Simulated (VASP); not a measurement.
# GaAs (Pm-3m) in VASP: notebook, part 2 of 2

VASP 6.6.1. The steps go on from the part before.

### 3 Relaxation of cell and atoms, PBE

This run uses another cell than the first one, of 17.16 Å³/atom, 0.907 times its volume.

File INCAR:

```
ALGO = Normal
EDIFF = 1E-7
EDIFFG = -0.03
ENCUT = 500
GGA = PE
GGA_COMPAT = False
IBRION = 2
ISIF = 3
ISMEAR = 1
LASPH = True
LCHARG = False
LREAL = False
LWAVE = False
NELM = 120
NELMIN = 4
NSW = 80
PREC = Accurate
SIGMA = 0.01
```

File KPOINTS:

```
k-points
0
Gamma
  4 4 4
```

File POSCAR:

```
GaAs
1.0
    3.2500000000      0.0000000000      0.0000000000
    0.0000000000      3.2500000000      0.0000000000
    0.0000000000      0.0000000000      3.2500000000
Ga As
1 1
Direct
    0.0000000000      0.0000000000      0.0000000000
    0.5000000000      0.5000000000      0.5000000000
```

Potentials or basis: VASP PAW PBE potentials, release 64 (Ga_d, As).

Launch:

```
cat potpaw_PBE.64/Ga_d/POTCAR potpaw_PBE.64/As/POTCAR > POTCAR
mpirun -np 1 vasp_std > vasp.out
```

OUTCAR:

```text
EDIFF = 1E-7
   EDIFFG = -0.03
   ENCUT = 500
   GGA = PE
   IBRION = 2
   ISIF = 3
   ISMEAR = 1
   LASPH = True
   LREAL = False
   NELM = 120
   NELMIN = 4
   NSW = 80
   PREC = Accurate

 ion  position               nearest neighbor table
   1  0.000  0.000  0.000-   2 2.81   2 2.81   2 2.81   2 2.81   2 2.81   2 2.81   2 2.81   2 2.81

   2  0.500  0.500  0.500-   1 2.81   1 2.81   1 2.81   1 2.81   1 2.81   1 2.81   1 2.81   1 2.81

  LATTYP: Found a simple cubic cell.
 ALAT       =     3.2500000000

  Lattice vectors:

 A1 = (   3.2500000000,   0.0000000000,   0.0000000000)
 A2 = (   0.0000000000,   3.2500000000,   0.0000000000)
 A3 = (   0.0000000000,   0.0000000000,   3.2500000000)

Analysis of symmetry for initial positions (statically):
=====================================================================
 Subroutine PRICEL returns:
 Original cell was already a primitive cell.

 Routine SETGRP: Setting up the symmetry group for a
 simple cubic supercell.

 Subroutine GETGRP returns: Found 48 space group operations
 (whereof 48 operations were pure point group operations)
 out of a pool of 48 trial point group operations.

The static configuration has the point symmetry O_h .

Analysis of symmetry for dynamics (positions and initial velocities):
=====================================================================
 Subroutine PRICEL returns:
 Original cell was already a primitive cell.

 Routine SETGRP: Setting up the symmetry group for a
 simple cubic supercell.

 Subroutine GETGRP returns: Found 48 space group operations
 (whereof 48 operations were pure point group operations)
 out of a pool of 48 trial point group operations.

The dynamic configuration has the point symmetry O_h .

 Subroutine INISYM returns: Found 48 space group operations
 (whereof 48 operations are pure point group operations),
 and found     1 'primitive' translations

----------------------------------------------------------------------------------------

                                     Primitive cell

  volume of cell :      34.3281

  direct lattice vectors                    reciprocal lattice vectors
     3.250000000  0.000000000  0.000000000     0.307692308  0.000000000  0.000000000
     0.000000000  3.250000000  0.000000000     0.000000000  0.307692308  0.000000000
     0.000000000  0.000000000  3.250000000     0.000000000  0.000000000  0.307692308

  length of vectors
     3.250000000  3.250000000  3.250000000     0.307692308  0.307692308  0.307692308

  position of ions in fractional coordinates (direct lattice)
     0.000000000  0.000000000  0.000000000
     0.500000000  0.500000000  0.500000000

  ion indices of the primitive-cell ions
   primitive index   ion index
                 1           1
                 2           2

----------------------------------------------------------------------------------------

 KPOINTS: k-points

Automatic generation of k-mesh.
 Grid dimensions read from file:
 generate k-points for:    4    4    4

 Generating k-lattice:

  Cartesian coordinates                     Fractional coordinates (reciprocal lattice)
     0.076923077  0.000000000  0.000000000     0.250000000  0.000000000  0.000000000
     0.000000000  0.076923077  0.000000000     0.000000000  0.250000000  0.000000000
     0.000000000  0.000000000  0.076923077     0.000000000  0.000000000  0.250000000

  Length of vectors
     0.076923077  0.076923077  0.076923077

  Shift w.r.t. Gamma in fractional coordinates (k-lattice)
     0.000000000  0.000000000  0.000000000

 Subroutine IBZKPT returns following result:
 ===========================================

 Found     10 irreducible k-points:

 Following reciprocal coordinates:
            Coordinates               Weight
  0.000000  0.000000  0.000000      1.000000
  0.250000  0.000000  0.000000      6.000000
  0.500000  0.000000  0.000000      3.000000
  0.250000  0.250000  0.000000     12.000000
  0.500000  0.250000  0.000000     12.000000
  0.500000  0.500000  0.000000      3.000000
  0.250000  0.250000  0.250000      8.000000
  0.500000  0.250000  0.250000     12.000000
  0.500000  0.500000  0.250000      6.000000
  0.500000  0.500000  0.500000      1.000000
   k-points           NKPTS =     10   k-points in BZ     NKDIM =     10   number of bands    NBANDS=     13
   number of dos      NEDOS =    301   number of ions     NIONS =      2
   total plane-waves  NPLWV =  13824
   dimension x,y,z NGX =    24 NGY =   24 NGZ =   24
   dimension x,y,z NGXF=    48 NGYF=   48 NGZF=   48
   ions per type =               1   1
   NGX,Y,Z   is equivalent  to a cutoff of  12.28, 12.28, 12.28 a.u.
   NGXF,Y,Z  is equivalent  to a cutoff of  24.55, 24.55, 24.55 a.u.
 SYSTEM =  unknown system
   PREC   = accura    normal or accurate (medium, high low for compatibility)
   ISTART =      0    job   : 0-new  1-cont  2-samecut
   ICHARG =      2    charge: 1-file 2-atom 10-const
   ISPIN  =      1    spin polarized calculation?
   LNONCOLLINEAR =      F non collinear calculations
   LSORBIT =      F    spin-orbit coupling
   LASPH  =      T    aspherical Exc in radial PAW
   ENCUT  =  500.0 eV  36.75 Ry    6.06 a.u.   5.93  5.93  5.93*2*pi/ulx,y,z
   NELM   =    120;   NELMIN=  4; NELMDL= -5     # of ELM steps
   EDIFF  = 0.1E-06   stopping-criterion for ELM
   LREAL  =      F    real-space projection
   EDIFFG = -.3E-01   stopping-criterion for IOM
   NSW    =     80    number of steps for IOM
   IBRION =      2    ionic relax: 0-MD 1-quasi-New 2-CG
   NFREE  =      1    steps in history (QN), initial steepest desc. (CG)
   ISIF   =      3    stress and relaxation
   ISYM   =      2    0-nonsym 1-usesym 2-fastsym
   POTIM  = 0.5000    time-step for ionic-motion
   TEBEG  =    0.0;   TEEND  =   0.0 temperature during run
   PSTRESS=    0.0 pullay stress
   NELECT =      18.0000    total number of electrons
   NUPDOWN=      -1.0000    fix difference up-down
   EMIN   =  10.00;   EMAX   =-10.00  energy-range for DOS
   EFERMI =   0.00;   METHOD = LEGACY
   ISMEAR =     1;   SIGMA  =   0.01  broadening in eV -4-tet -1-fermi 0-gaus
   EFERMI_NEDOS =   21; number of points for ismear=-14 and -15
   IALGO  =     38    algorithm
   IMIX   =      4    mixing-type and parameters
     AMIX     =   0.40;   BMIX     =  1.00
     AMIX_MAG =   1.60;   BMIX_MAG =  1.00
  volume/ion in A,a.u.               =      17.16       115.83
  Fermi-wavevector in a.u.,A,eV,Ry     =   1.320127  2.494678 23.711345  1.742735
  Thomas-Fermi vector in A             =   2.449975
   LORBIT       =      0    0 simple, 1 ext, 2 COOP (PROOUT), +10 PAW based schemes
   GGA     = PE    functional components
   LHFCALC =     F    Hartree Fock is set to
   AEXX    =    0.0000 exact exchange contribution
   IVDW    =     0    specifies the selected vdW correction
   LEPSILON=     F    determine dielectric tensor
   LRPA    =     F    only Hartree local field effects (RPA)
 conjugate gradient relaxation of ions
 non-spin polarized calculation
 Methfessel and Paxton  Order N= 1 SIGMA  =   0.01
  energy-cutoff  :      500.00
  volume of cell :       34.33
 maximum number of plane-waves:       912
 NGX is ok and might be reduce to    24
   NGX = 11   NGY = 11   NGZ = 11

--------------------------------------- Ionic step        1  -------------------------------------------

 number of electron      18.0000026 magnetization

 Free energy of the ion-electron system (eV)
  ---------------------------------------------------
  ext. energy  EPLUGINS =         0.00000000
  ---------------------------------------------------
  free energy    TOTEN  =        -7.21344416 eV

  energy without entropy =       -7.21293066  energy(sigma->0) =       -7.21327299

------------------------ aborting loop because EDIFF is reached ----------------------------------------

  FORCE on cell =-STRESS in cart. coord.  units (eV):
  Direction    XX          YY          ZZ          XY          YZ          ZX
  --------------------------------------------------------------------------------------
  -------------------------------------------------------------------------------------
  Total        1.8814848      1.8814848      1.8814848      0.0000000     -0.0000000      0.0000000
  in kB       87.8134832     87.8134832     87.8134832      0.0000000     -0.0000000      0.0000000
  external PRESSURE =      87.8134832 kB  Pullay stress =       0.0000000 kB
[... 57 lines left out ...]
  energy  without entropy=       -7.2918503014  energy(sigma->0) =       -7.29219263

--------------------------------------- Ionic step        3  -------------------------------------------

 number of electron      17.9999961 magnetization

 Free energy of the ion-electron system (eV)
  ---------------------------------------------------
  ext. energy  EPLUGINS =         0.00000000
  ---------------------------------------------------
  free energy    TOTEN  =        -7.30208200 eV

  energy without entropy =       -7.30156850  energy(sigma->0) =       -7.30191083

 E-fermi :   5.9533     XC(G=0): -10.8929

 val. band max:        5.9523345895   @ k =   0.2500   0.0000   0.0000
 cond. band min:       6.4891571153   @ k =   0.2500   0.0000   0.0000
 fundamental gap:      0.5368225258
 Fermi energy:         5.9533246555

 k-point     1 :       0.0000    0.0000    0.0000
  band No.  band energies     occupation
      1      -8.8681      2.00000
      2      -8.8681      2.00000
      3      -8.7704      2.00000
      4      -8.7704      2.00000
      5      -8.7704      2.00000
      6      -7.6068      2.00000
      7       3.6710      2.00000
      8       5.2167      2.00000
      9       5.2167      2.00000
     10       5.2167      2.00000
     11      10.6662      0.00000
     12      10.6662      0.00000
     13      15.5880      0.00000
[... 171 lines left out ...]
  FREE ENERGIE OF THE ION-ELECTRON SYSTEM (eV)
  ---------------------------------------------------
  free  energy   TOTEN  =        -7.3020820010 eV

  energy  without entropy=       -7.3015685010  energy(sigma->0) =       -7.30191083

 reached required accuracy - stopping structural energy minimisation
```

OSZICAR:

```text
N       E                     dE             d eps       ncg     rms          rms(c)
DAV:   1     0.668895468458E+02    0.66890E+02   -0.94424E+03   276   0.199E+03
DAV:   2    -0.250478761767E+01   -0.69394E+02   -0.67328E+02   265   0.309E+02
DAV:   3    -0.718664391765E+01   -0.46819E+01   -0.46252E+01   305   0.651E+01
[... 25 lines left out ...]
DAV:   3    -0.730600915634E+01    0.35227E-01   -0.38359E-02   300   0.366E+00    0.268E-01
DAV:   4    -0.730243423744E+01    0.35749E-02   -0.33489E-03   312   0.779E-01    0.679E-02
DAV:   5    -0.730208456881E+01    0.34967E-03   -0.35876E-04   298   0.296E-01    0.118E-02
DAV:   6    -0.730208190444E+01    0.26644E-05   -0.12321E-05   338   0.412E-02    0.335E-03
DAV:   7    -0.730208200104E+01   -0.96597E-07   -0.47914E-07   280   0.105E-02
   3 F= -.73020820E+01 E0= -.73019108E+01  d E =-.886378E-01
```

CONTCAR:

```text
GaAs
   1.00000000000000
     3.3581076196530693    0.0000000000000000    0.0000000000000000
     0.0000000000000000    3.3581076196530693   -0.0000000000000000
     0.0000000000000000   -0.0000000000000000    3.3581076196530693
  Ga              As
     1     1
Direct
     0.0000000000000000    0.0000000000000000    0.0000000000000000
     0.5000000000000000    0.5000000000000000    0.5000000000000000

  0.00000000E+00  0.00000000E+00  0.00000000E+00
  0.00000000E+00  0.00000000E+00  0.00000000E+00
```

Run time: 8.8 s. Hardware: 1 thread of AMD EPYC 9R45 (Zen 5), shared host; peak memory 0.11 GiB.

Results:

| Quantity | Value |
| --- | --- |
| Free energy | -7.3021 eV |
| Relaxed volume | 18.93 Å³/atom |
| Relaxed cell | a = 3.358 Å, b = 3.358 Å, c = 3.358 Å, α = 90.00°, β = 90.00°, γ = 90.00° |
| Space group after relaxing (to 0.05 Å) | Pm-3m (No. 221) |
| Energy gained by relaxing | 44.3 meV/atom |
| Ionic steps | 3 |
| Pressure after relaxing | 0.1 GPa |

Step by step:
```csv
step,energy change (eV),largest force (eV/Å),pressure (GPa),volume (Å³)
1,0.0000,0.0000,8.78,34.33
2,-0.0789,0.0000,-2.20,39.22
3,-0.0886,0.0000,0.05,37.87
```

Final structure:
```cif
data_structure
_symmetry_space_group_name_H-M 'P 1'
_symmetry_Int_Tables_number 1
_cell_length_a 3.3581
_cell_length_b 3.3581
_cell_length_c 3.3581
_cell_angle_alpha 90.000
_cell_angle_beta 90.000
_cell_angle_gamma 90.000
_cell_volume 37.87
loop_
_atom_site_label
_atom_site_type_symbol
_atom_site_fract_x
_atom_site_fract_y
_atom_site_fract_z
_atom_site_occupancy
Ga1 Ga 0.00000 0.00000 0.00000 1
As1 As 0.50000 0.50000 0.50000 1
```

Caveat: the k points lie up to 0.47 Å⁻¹ apart in the final cell; the bands computed are all filled at some k points, so no gap is given.

Refining the calculation:

The output of one of the VASP runs behind these results (GaAs, PBE, 4×4×4 mesh) holds a warning:

```
Your highest band is occupied at some k-points! Unless you are
performing a calculation for an insulator or semiconductor, without
unoccupied bands, you have included TOO FEW BANDS!! Please increase
the parameter NBANDS in file INCAR to ensure that the highest band
is unoccupied at all k-points. It is always recommended to include
a few unoccupied bands to accelerate the convergence of
molecular-dynamics runs (even for insulators or semiconductors),
since the presence of unoccupied bands improves wavefunction
prediction and helps to suppress 'band-crossings'.
```

With 13 bands the highest one wasn't always empty. A run without an empty band can't tell whether further states should be occupied, and if they should, its results are off.

The run was repeated with this line in the INCAR, and nothing else changed:

```
NBANDS = 19
```

The warning no longer appears.

|  | first run | second run |
| --- | --- | --- |
| energy per atom, σ → 0 (eV) | -3.6510 | -3.6510 |
| relaxed volume per atom (Å³) | 18.93 | 18.93 |
| relaxed length of the first cell vector (Å) | 3.358 | 3.358 |

Here the values hardly move, which could only be known by checking.

Both runs used VASP 6.6.1, the later one in a build with local bug fixes. The second took 8.7 s on one core of an Intel Xeon 6975P-C, on a shared host.
